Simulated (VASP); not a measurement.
# SrO with PBE: from relaxation to properties, part 5 of 5

Wanted: the relaxed cell of SrO and its properties. The start is a cell from a database of measured crystal structures.

VASP 6.6.1, plane waves and PAW; the level of theory is named at each step.

So far, gap on the k-mesh (eV): step 2 (full relaxation (PBE)) 3.28; step 3 (second relaxation) 3.38; step 6 (density of states (PBE)) 3.32; step 9 (starting orbitals for the hybrid) 3.46.

## 11. Bands along the symmetry lines (TB-mBJ) (continued)

Level of this step: TB-mBJ; plane waves and PAW (Sr_sv, O) (VASP).

OUTCAR, selected parts (step 11):

```text
 k-point     1 :       0.0000    0.0000    0.0000
  band No.  band energies     occupation
    ...
      4     -12.6026      2.00000
      5     -12.6026      2.00000
      6       2.2015      2.00000
      7       2.2015      2.00000
      8       2.2017      2.00000
      9       7.9835      0.00000
     10       9.3731      0.00000
     11       9.3731      0.00000
     12       9.3731      0.00000
     13      10.8279      0.00000
    ...

  Total      -13.8207958    -13.8207958    -13.8207958     -0.0000000     -0.0000000     -0.0000000
  in kB     -628.1929597   -628.1929597   -628.1929597     -0.0000000     -0.0000000     -0.0000000
  external PRESSURE =    -628.1929597 kB  Pullay stress =       0.0000000 kB

  FREE ENERGIE OF THE ION-ELECTRON SYSTEM (eV)
  ---------------------------------------------------
  free  energy   TOTEN  =       163.2211063718 eV

  energy  without entropy=      163.2211063718  energy(sigma->0) =      163.22110637

[... 9 parts as in an earlier step ...]

[... 11 further parts left out ...]
[key lines of the parts left out:]
E-fermi :   2.5812
```

EDIFF was not reached within NELM cycles, so the run counts as unconverged.

## 12. Total energy, forces and stress (PBE), changed input

This step: PBE; plane waves and PAW (Sr_sv, O) (VASP 6.6.1).

A single point gives energy, forces and stress at these settings. Some settings are moved from the usual, to see what they do.

The input, INCAR:

```
SYSTEM = SrO
PREC = Accurate
ENCUT = 520
EDIFF = 1E-05
NELM = 100
ISMEAR = 0
SIGMA = 0.05
LREAL = .FALSE.
ALGO = Normal
GGA = PE
NBANDS = 14
LORBIT = 11
LWAVE = .FALSE.
LCHARG = .FALSE.
KPAR = 2
ISIF = 2
AMIX = 0.2
BMIX = 1E-04
AMIX_MAG = 0.8
BMIX_MAG = 1E-04
```

The input, POSCAR:

```
SrO
1.0
    0.0000000000      2.6023968496      2.6023968496
    2.6023968496      0.0000000000      2.6023968496
    2.6023968496      2.6023968496      0.0000000000
Sr O
1 1
Direct
    0.0000000000      0.0000000000      0.0000000000
    0.5000000000      0.5000000000      0.5000000000
```

The input, KPOINTS:

```
Automatic mesh
0
Gamma
7 7 7
0 0 0
```

Potentials, in the order of the species: Sr_sv and O (PBE family, release 64).

Launch:

```console
$ mpirun -np 2 vasp_std
```

The log of the run:

```text
[... set-up lines as in an earlier step ...]
 entering main loop
       N       E                     dE             d eps       ncg     rms          rms(c)
[... 5 cycles as in an earlier step ...]
DAV:   6    -0.122663278514E+02    0.19876E+01   -0.23947E+00   584   0.120E+01    0.162E+01
DAV:   7    -0.120639281787E+02    0.20240E+00   -0.53880E-01   664   0.602E+00    0.150E+01
DAV:   8    -0.121614466946E+02   -0.97519E-01   -0.46336E-01   560   0.636E+00    0.410E+00
DAV:   9    -0.120535647863E+02    0.10788E+00   -0.25122E-01   584   0.430E+00    0.444E-01
DAV:  10    -0.120551091649E+02   -0.15444E-02   -0.12580E-02   678   0.839E-01    0.358E-01
DAV:  11    -0.120553992065E+02   -0.29004E-03   -0.20422E-03   706   0.502E-01    0.224E-01
DAV:  12    -0.120552059989E+02    0.19321E-03   -0.20613E-04   698   0.149E-01    0.139E-01
DAV:  13    -0.120551837071E+02    0.22292E-04   -0.85128E-04   632   0.280E-01    0.738E-02
DAV:  14    -0.120550997505E+02    0.83957E-04   -0.19065E-04   626   0.135E-01    0.236E-02
DAV:  15    -0.120551009949E+02   -0.12444E-05   -0.15359E-05   506   0.337E-02
   1 F= -.12055101E+02 E0= -.12055101E+02  d E =-.826152E-21
```

It took 9 s on 2 MPI ranks of AMD EPYC 7R43, shared host; peak memory 0.25 GiB; 17 s of CPU time.

OUTCAR, selected parts (step 12):

```text
   NELECT =      16.0000    total number of electrons

 E-fermi :   1.8129

 k-point     1 :       0.0000    0.0000    0.0000
  band No.  band energies     occupation
    ...
      4     -12.6984      2.00000
      5     -12.6984      2.00000
      6       1.4958      2.00000
      7       1.4958      2.00000
      8       1.4958      2.00000
      9       5.2223      0.00000
     10       7.6231      0.00000
     11       7.6231      0.00000
     12       7.6231      0.00000
     13       9.7101      0.00000
    ...

  Total       -0.0024043     -0.0024043     -0.0024043      0.0000000      0.0000000      0.0000000
  in kB       -0.1092811     -0.1092811     -0.1092811      0.0000000      0.0000000      0.0000000
  external PRESSURE =      -0.1092811 kB  Pullay stress =       0.0000000 kB

 POSITION                                       TOTAL-FORCE (eV/Angst)
 -----------------------------------------------------------------------------------
      0.00000      0.00000      0.00000        -0.000000     -0.000000     -0.000000
      2.60240      2.60240      2.60240         0.000000      0.000000      0.000000
 -----------------------------------------------------------------------------------
    total drift:                                0.000000      0.000000      0.000000

  FREE ENERGIE OF THE ION-ELECTRON SYSTEM (eV)
  ---------------------------------------------------
  free  energy   TOTEN  =       -12.0551009949 eV

  energy  without entropy=      -12.0551009949  energy(sigma->0) =      -12.05510099

[... 8 parts as in an earlier step ...]

[... 9 further parts left out ...]
```

AMIX, BMIX, AMIX_MAG and BMIX_MAG act on the way to self-consistency or on speed; a fully converged result doesn't depend on them, though slow mixing can meet EDIFF with the stress still off.

This step gave:

```
SCF cycles                     : 15
irreducible k-points           : 20
free energy (TOTEN)            : -12.06 eV
Fermi energy                   : 1.813 eV
pressure                       : -0.01093 GPa
conduction bottom at k         : 0.4286, 0.4286, 0
least direct gap at k          : 0.4286, 0.4286, 0
gap on the k-mesh              : 3.374 eV
least direct gap on the k-mesh : 3.495 eV
```

Against the sound run “Single point with fields (PBE)”, the energy at zero smearing moves by +0.0 meV an atom, the pressure by -0.03 GPa and the gap by -0.00 eV.

## 13. What came out

* relaxed volume: 17.62 Å³/atom
* relaxed conventional cell a, b, c: 5.205, 5.205, 5.205 Å
* space group after relaxing, within 0.02 Å: Fm-3m (No. 225)
* band gap: 3.28 eV, indirect (least direct gap of that run 3.39 eV)
* gap among the points of the DOS mesh alone, an upper bound: 3.32 eV
* strongest peak of ε2, mean over directions: 9.15 eV
* ε1 at zero frequency, no local fields, mean: 3.90
* band gap (PBE + SOC): 3.26 eV, indirect (least direct gap of that run 3.36 eV)
* band gap (HSE06): 4.77 eV, indirect (least direct gap of that run 4.90 eV)

In words: With PBE, SrO relaxes to 17.62 Å³/atom in space group Fm-3m (held by the symmetry of the run) and has an indirect gap of 3.28 eV (4.77 eV with HSE06). Against the listed cell the volume lies +2.5 %. Not obtained: bands along the symmetry lines (TB-mBJ), because the run did not converge. Band structure (PBE): On this path the gap is indirect, 3.28 eV, with the valence top at Γ and the conduction bottom at X. The least direct gap is 3.39 eV. Bands along the symmetry lines (PBE + SOC): The path shows an indirect gap of 3.26 eV (valence top at Γ, conduction bottom at X). The least direct gap is 3.36 eV. Band structure (HSE06): On this path the gap is indirect, 4.77 eV, with the valence top at Γ and the conduction bottom at X. The least direct gap is 4.90 eV. The other levels ran on the cell relaxed with PBE, and without spin-orbit coupling unless named. LASPH was switched on together with spin-orbit coupling, so shifts put down to the coupling hold both changes. Semilocal functionals usually underestimate gaps. No search among competing phases was made, and a listed structure need not be the one stable at ambient conditions. All values are for a static lattice at zero temperature.

## Going back to the run that failed

The band run of SrO at TB-mBJ didn't reach self-consistency in the 150 steps that NELM allowed. Late in its longest cycle it stood at:

```text
DAV: 148     0.163221101007E+03   -0.54012E-04   -0.60864E-10   400   0.326E-04    0.766E-05
DAV: 149     0.163221144310E+03    0.43302E-04   -0.44824E-10   400   0.284E-04    0.872E-05
DAV: 150     0.163221106372E+03   -0.37938E-04   -0.30228E-10   400   0.239E-04
```

VASP says so:

```text
 -----------------------------------------------------------------------------
|                                                                             |
|           W    W    AA    RRRRR   N    N  II  N    N   GGGG   !!!           |
|           W    W   A  A   R    R  NN   N  II  NN   N  G    G  !!!           |
|           W    W  A    A  R    R  N N  N  II  N N  N  G       !!!           |
|           W WW W  AAAAAA  RRRRR   N  N N  II  N  N N  G  GGG   !            |
|           WW  WW  A    A  R   R   N   NN  II  N   NN  G    G                |
|           W    W  A    A  R    R  N    N  II  N    N   GGGG   !!!           |
|                                                                             |
|     The electronic self-consistency was not achieved in the given           |
|     number of steps (NELM). The forces and other quantities evaluated       |
|     might not be reliable so examine the results carefully. If you find     |
|     spurious results, we suggest increasing NELM, if you were close to      |
|     convergence or switching to a different ALGO or adjusting the           |
|     density mixing parameters otherwise.                                    |
|                                                                             |
 -----------------------------------------------------------------------------
```

The new tries, beside the failed run:

| run | outcome | wall time |
| --- | --- | --- |
| first run | not converged after 150 cycles | 3.4 min |
| the same settings | not converged after 150 cycles | 1.8 min |
| more electronic steps | converged after 268 cycles | 3 min |

The first run was on 2 MPI ranks of AMD EPYC 7R43 (Zen 3), shared host. The new runs used another build of VASP 6.6.1, on 4 MPI ranks of AMD EPYC (Zen 3) in a virtual machine, shared host. The input that worked differs from the first in these lines:

```diff
-NELM = 150
+NELM = 400
-KPAR = 2
+KPAR = 4
```

KPAR shares the k points among the ranks. Started by `mpirun -np 4 vasp_std`, it ends with:

```text
DAV: 266     0.163221110828E+03   -0.14419E-05   -0.33106E-12   400   0.164E-05    0.128E-05
DAV: 267     0.163221112360E+03    0.15313E-05    0.73978E-13   400   0.975E-06    0.664E-06
DAV: 268     0.163221112857E+03    0.49697E-06   -0.15597E-12   400   0.662E-06
   1 F= 0.16322111E+03 E0= 0.16322111E+03  d E =-.213907E-28
```

Among its results: gap 4.901 eV.

[Lines on the potential files, build, host, timing and source positions are cut from VASP's logs without a mark.]

[Logs are printed without paths, hosts, clocks, repeated set-up lines and the standing remarks that a program may print on its own settings, such as how far it seeks lower states.]

[Hosts, paths, dates, database ids (printed as entryN), source tags and the programs' standing remarks are cut or masked in the printed files.]
